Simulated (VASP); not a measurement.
# Si (Fd-3m) in VASP: notebook, part 2 of 2

VASP 6.6.1. Earlier steps stand in the parts before.

## 3. G0W0 quasiparticle levels, r2SCAN

Contents of POSCAR:

```
Si
1.0
    0.0000000000      2.7155000000      2.7155000000
    2.7155000000      0.0000000000      2.7155000000
    2.7155000000      2.7155000000      0.0000000000
Si
2
Direct
    0.0000000000      0.0000000000      0.0000000000
    0.2500000000      0.2500000000      0.2500000000
```

Contents of INCAR.step1:

```
SYSTEM = Si
  PREC = Accurate
  ENCUT = 500
  EDIFF = 1E-8
  ISMEAR = 0
  SIGMA = 0.01
  LREAL = .False.
  LASPH = .True.
  NELM = 100
  ALGO = Normal
  LWAVE = .True.
  LCHARG = .False.
  METAGGA = R2SCAN
  LMIXTAU = .True.
```

Contents of INCAR.step2:

```
SYSTEM = Si
  PREC = Accurate
  ENCUT = 500
  EDIFF = 1E-8
  ISMEAR = 0
  SIGMA = 0.01
  LREAL = .False.
  LASPH = .True.
  NELM = 1
  ALGO = Exact
  LWAVE = .True.
  LCHARG = .False.
  METAGGA = R2SCAN
  LMIXTAU = .True.
  NBANDS = 34
  LOPTICS = .True.
  ISTART = 1
```

Contents of INCAR.step3:

```
SYSTEM = Si
  PREC = Accurate
  ENCUT = 500
  EDIFF = 1E-8
  ISMEAR = 0
  SIGMA = 0.01
  LREAL = .False.
  LASPH = .True.
  ALGO = EVGW0
  LWAVE = .False.
  LCHARG = .False.
  METAGGA = R2SCAN
  LMIXTAU = .True.
  NELMGW = 1
  NBANDS = 34
  ENCUTGW = 60.0
  NOMEGA = 48
  PRECFOCK = Fast
  ISTART = 1
  NBANDSGW = 12
```

Contents of KPOINTS:

```
Automatic mesh
0
Gamma
  2 2 2
  0 0 0
```

Potentials or basis: VASP PAW PBE potentials, release 64 (Si_GW).

Command:

```console
$ cat potpaw_PBE.64/Si_GW/POTCAR > POTCAR
$ cp INCAR.step1 INCAR
$ mpirun -np 1 vasp_std > vasp.out
$ cp INCAR.step2 INCAR
$ mpirun -np 1 vasp_std > vasp.out
$ cp INCAR.step3 INCAR
$ mpirun -np 1 vasp_std > vasp.out
```

OUTCAR:

```text
SYSTEM = Si
   PREC = Accurate
   ENCUT = 500
   EDIFF = 1E-8
   ISMEAR = 0
   LREAL = .False.
   LASPH = .True.
   METAGGA = R2SCAN
   NELMGW = 1
   ENCUTGW = 60.0
   PRECFOCK = Fast
   ISTART = 1

 ion  position               nearest neighbor table
   1  0.000  0.000  0.000-   2 2.35   2 2.35   2 2.35   2 2.35
   2  0.250  0.250  0.250-   1 2.35   1 2.35   1 2.35   1 2.35

  LATTYP: Found a face centered cubic cell.
 ALAT       =     5.4310000000

  Lattice vectors:

 A1 = (   0.0000000000,   2.7155000000,   2.7155000000)
 A2 = (   2.7155000000,   0.0000000000,   2.7155000000)
 A3 = (   2.7155000000,   2.7155000000,   0.0000000000)

Analysis of symmetry for initial positions (statically):
=====================================================================
 Subroutine PRICEL returns:
 Original cell was already a primitive cell.

 Routine SETGRP: Setting up the symmetry group for a
 face centered cubic supercell.

 Subroutine GETGRP returns: Found 48 space group operations
 (whereof 24 operations were pure point group operations)
 out of a pool of 48 trial point group operations.

The static configuration has the point symmetry T_d .
 The point group associated with its full space group is O_h .

Analysis of symmetry for dynamics (positions and initial velocities):
=====================================================================
 Subroutine PRICEL returns:
 Original cell was already a primitive cell.

 Routine SETGRP: Setting up the symmetry group for a
 face centered cubic supercell.

 Subroutine GETGRP returns: Found 48 space group operations
 (whereof 24 operations were pure point group operations)
 out of a pool of 48 trial point group operations.

The dynamic configuration has the point symmetry T_d .
 The point group associated with its full space group is O_h .

 Subroutine INISYM returns: Found 48 space group operations
 (whereof 24 operations are pure point group operations),
 and found     1 'primitive' translations

----------------------------------------------------------------------------------------

                                     Primitive cell

  volume of cell :      40.0479

  direct lattice vectors                    reciprocal lattice vectors
     0.000000000  2.715500000  2.715500000    -0.184128153  0.184128153  0.184128153
     2.715500000  0.000000000  2.715500000     0.184128153 -0.184128153  0.184128153
     2.715500000  2.715500000  0.000000000     0.184128153  0.184128153 -0.184128153

  length of vectors
     3.840296929  3.840296929  3.840296929     0.318919316  0.318919316  0.318919316

  position of ions in fractional coordinates (direct lattice)
     0.000000000  0.000000000  0.000000000
     0.250000000  0.250000000  0.250000000

  ion indices of the primitive-cell ions
   primitive index   ion index
                 1           1
                 2           2

----------------------------------------------------------------------------------------

 KPOINTS: Automatic mesh

Automatic generation of k-mesh.
 Grid dimensions read from file:
 generate k-points for:    2    2    2

 Generating k-lattice:

  Cartesian coordinates                     Fractional coordinates (reciprocal lattice)
    -0.092064077  0.092064077  0.092064077     0.500000000  0.000000000  0.000000000
     0.092064077 -0.092064077  0.092064077     0.000000000  0.500000000  0.000000000
     0.092064077  0.092064077 -0.092064077     0.000000000  0.000000000  0.500000000

  Length of vectors
     0.159459658  0.159459658  0.159459658

  Shift w.r.t. Gamma in fractional coordinates (k-lattice)
     0.000000000  0.000000000  0.000000000

 Subroutine IBZKPT returns following result:
 ===========================================

 Found      3 irreducible k-points:

 Following reciprocal coordinates:
            Coordinates               Weight
  0.000000  0.000000  0.000000      1.000000
  0.500000  0.000000  0.000000      4.000000
  0.500000  0.500000  0.000000      3.000000
   k-points           NKPTS =      3   k-points in BZ     NKDIM =      8   number of bands    NBANDS=     34
   number of dos      NEDOS =    301   number of ions     NIONS =      2
   total plane-waves  NPLWV =  21952
   dimension x,y,z NGX =    28 NGY =   28 NGZ =   28
   dimension x,y,z NGXF=    56 NGYF=   56 NGZF=   56
   ions per type =               2
   NGX,Y,Z   is equivalent  to a cutoff of  12.12, 12.12, 12.12 a.u.
   NGXF,Y,Z  is equivalent  to a cutoff of  24.24, 24.24, 24.24 a.u.
 SYSTEM =  Si
   PREC   = accura    normal or accurate (medium, high low for compatibility)
   ISTART =      1    job   : 0-new  1-cont  2-samecut
   ICHARG =      0    charge: 1-file 2-atom 10-const
   ISPIN  =      1    spin polarized calculation?
   LNONCOLLINEAR =      F non collinear calculations
   LSORBIT =      F    spin-orbit coupling
   LASPH  =      T    aspherical Exc in radial PAW
   ENCUT  =  500.0 eV  36.75 Ry    6.06 a.u.   7.00  7.00  7.00*2*pi/ulx,y,z
   NELM   =     60;   NELMIN=  2; NELMDL=  0     # of ELM steps
   EDIFF  = 0.1E-07   stopping-criterion for ELM
   LREAL  =      F    real-space projection
   EDIFFG = 0.1E-06   stopping-criterion for IOM
   NSW    =      0    number of steps for IOM
   IBRION =     -1    ionic relax: 0-MD 1-quasi-New 2-CG
   NFREE  =      0    steps in history (QN), initial steepest desc. (CG)
   ISIF   =      0    stress and relaxation
   ISYM   =      3    0-nonsym 1-usesym 2-fastsym
   POTIM  = 0.5000    time-step for ionic-motion
   TEBEG  =    0.0;   TEEND  =   0.0 temperature during run
   PSTRESS=    0.0 pullay stress
   NELECT =       8.0000    total number of electrons
   NUPDOWN=      -1.0000    fix difference up-down
   EMIN   =  10.00;   EMAX   =-10.00  energy-range for DOS
   EFERMI =   0.00;   METHOD = LEGACY
   ISMEAR =     0;   SIGMA  =   0.01  broadening in eV -4-tet -1-fermi 0-gaus
   EFERMI_NEDOS =   21; number of points for ismear=-14 and -15
   IALGO  =     38    algorithm
   IMIX   =      4    mixing-type and parameters
     AMIX     =   0.40;   BMIX     =  1.00
     AMIX_MAG =   1.60;   BMIX_MAG =  1.00
  volume/ion in A,a.u.               =      20.02       135.13
  Fermi-wavevector in a.u.,A,eV,Ry     =   0.956999  1.808467 12.460868  0.915848
  Thomas-Fermi vector in A             =   2.085978
   LORBIT       =      0    0 simple, 1 ext, 2 COOP (PROOUT), +10 PAW based schemes
   METAGGA = R2SCAN    functional components
   LHFCALC =     T    Hartree Fock is set to
   PRECFOCK=fast      Normal, Fast or Accurate (Low or Medium for compatibility)
   ENCUT4O =  -1.0   cutoff for four orbital integrals eV
   NKREDX  =     1    reduce k-point grid by
   NKREDY  =     1    reduce k-point grid by
   NKREDZ  =     1    reduce k-point grid by
   AEXX    =    1.0000 exact exchange contribution
   HFSCREEN=    0.0000 screening length (either q_TF or 0.3 A-1)
   HFSCREENC=   0.0000 screening length for correlation (either q_TF or 0.3 A-1)
   ENCUTFOCK=  -1.0 apply spherical cutoff to Coloumb kernel
   IVDW    =     0    specifies the selected vdW correction
   LEPSILON=     F    determine dielectric tensor
   LRPA    =     F    only Hartree local field effects (RPA)
   LRPAFORCE           =     F    calculate RPA forces
   ENCUTGW             =  60.0    cutoff for response function in eV
   ENCUTGWSOFT         =  48.0    soft cutoff for Coulomb kernel in GW response function in eV
   ENCUTLF             =  -1.0    cutoff for local field effects
   NELMGW              =     1    number of iterations in solving QP/BSE equation
   NELMHF              =     1    number of iterations in the inner HF iteration
   NKREDLFX            =     1    NKREDLFY  =   1   NKREDLFZ  =   1
 non-spin polarized calculation
 Gauss-broadening in eV      SIGMA  =   0.01
  energy-cutoff  :      500.00
  volume of cell :       40.05
 maximum number of plane-waves:      1034
 NGX is ok and might be reduce to    28
  NGX = 16; NGY = 16; NGZ = 16
   NGX = 13   NGY = 13   NGZ = 13
 maximum number of plane-waves:        51
 NGX is ok and might be reduce to    10

 QP shifts <psi_nk| G(iteration)W_0 |psi_nk>: iteration 1
 for sc-GW calculations column KS-energies equals QP-energies in previous step
 and V_xc(KS)=  KS-energies - (<T + V_ion + V_H > + <T+V_H+V_ion>^1  + <V_x>^1)

 k-point   1 :       0.0000    0.0000    0.0000
  band No.  KS-energies  QP-energies   sigma(KS)   V_xc(KS)     V^pw_x(r,r')   Z            occupation Imag(sigma)

      1      -6.8918      -6.7160     -10.8080     -11.0558     -17.3078       0.7097       2.0000       1.1554
      2       5.6387       5.6275     -11.6439     -11.6298     -14.4661       0.7988       2.0000       0.1068
      3       5.6387       5.6275     -11.6439     -11.6298     -14.4661       0.7988       2.0000       0.1068
      4       5.6387       5.6275     -11.6439     -11.6298     -14.4661       0.7988       2.0000       0.1068
      5       8.3368       8.7639      -9.3330      -9.8696      -4.8383       0.7960       0.0000      -0.0835
      6       8.3368       8.7639      -9.3330      -9.8696      -4.8383       0.7960       0.0000      -0.0835
      7       8.3368       8.7639      -9.3330      -9.8696      -4.8383       0.7960       0.0000      -0.0835
      8       9.6632      10.0203      -9.9231     -10.3671      -4.8423       0.8042       0.0000      -0.1891
      9      13.6165      14.2260      -8.9563      -9.7211      -4.0916       0.7969       0.0000      -0.1214
     10      13.6165      14.2260      -8.9563      -9.7211      -4.0916       0.7969       0.0000      -0.1214
     11      14.0638      13.5640      -7.5770      -6.9491      -2.2669       0.7961       0.0000      -0.2750
     12      17.4949      17.0198      -7.9426      -7.3777      -1.9721       0.8412       0.0000      -0.6915
[... 20 lines left out ...]
      1      -2.5150      -2.5464     -11.3292     -11.2898     -15.9810       0.7979       2.0000       0.5752
      2      -2.5150      -2.5464     -11.3292     -11.2898     -15.9810       0.7979       2.0000       0.5752
      3       2.5964       2.5744     -10.9431     -10.9158     -14.0576       0.8050       2.0000       0.1809
      4       2.5964       2.5744     -10.9431     -10.9158     -14.0576       0.8050       2.0000       0.1809
      5       6.4297       6.6061      -8.4674      -8.6833      -4.1584       0.8173       0.0000      -0.0643
      6       6.4297       6.6061      -8.4674      -8.6833      -4.1584       0.8173       0.0000      -0.0643
      7      16.5046      16.8161      -9.5577      -9.9627      -3.6552       0.7690       0.0000      -0.4738
      8      16.5046      16.8161      -9.5577      -9.9627      -3.6552       0.7690       0.0000      -0.4738
      9      17.1995      17.6600      -9.4431     -10.0313      -4.2623       0.7829       0.0000      -0.3474
     10      17.1995      17.6600      -9.4431     -10.0313      -4.2623       0.7829       0.0000      -0.3474
     11      18.7095      19.1306      -9.0351      -9.5479      -3.3612       0.8213       0.0000      -0.6119
     12      18.7095      19.1306      -9.0351      -9.5479      -3.3612       0.8213       0.0000      -0.6119
```

Wall time 53 s (1 thread of Intel Xeon Platinum 8488C (Sapphire Rapids), shared host); peak memory 0.25 GiB.

Results:

* Band gap on the k mesh, mean-field level: 0.79 eV, indirect (least direct gap 2.70 eV)
* Quasiparticle gap: 0.98 eV
* Least direct quasiparticle gap: 3.14 eV

Caveat: the k points lie up to 1.00 Å⁻¹ apart; screening cutoff and mesh are small and nothing is extrapolated, so the quasiparticle values aren't converged. A k mesh can miss the band edges.

A second look at the settings:

The output of one of the VASP runs behind these results (Si, GW on r2SCAN, 2×2×2 mesh) holds a warning:

```
Automatic setting of frequency mesh for GW failed. Frequency mesh
properly not suitable for determining QP energies. Consider
increasing number of kpoints.
```

The frequency grid, with NOMEGA = 48 and OMEGAMAX left to VASP, is too coarse for a Kohn–Sham gap of 0.79 eV. The warning speaks of k-points, but it appears when OMEGAMAX/NOMEGA is more than about half the Kohn–Sham gap, and a denser frequency grid ends it on the same k mesh.

The run was repeated with these lines in the INCAR, and nothing else changed:

```
NOMEGA = 96
OMEGAMAX = 30
```

The warning no longer appears. A third run, with NOMEGA = 192, tests whether that is enough.

|  | first run | second run | third run |
| --- | --- | --- | --- |
| quasiparticle gap (eV) | 0.98 | 0.94 | 0.91 |
| least direct quasiparticle gap (eV) | 3.14 | 3.13 | 3.09 |

The gap is not yet settled: the two finer grids differ by 0.03 eV. VASP's default broadening (CSHIFT) shrinks with the grid's spacing, so finer grids also sharpen the poles, and the three values, 0.91 to 0.98 eV, show the uncertainty from this source. The k mesh, the bands and the response cutoff are unchanged, so this says nothing about their convergence.

All runs used VASP 6.6.1, the later ones in a build with local bug fixes that don't change this comparison. The second took 48 s on one core of an Intel Xeon Platinum 8375C, on a shared host.
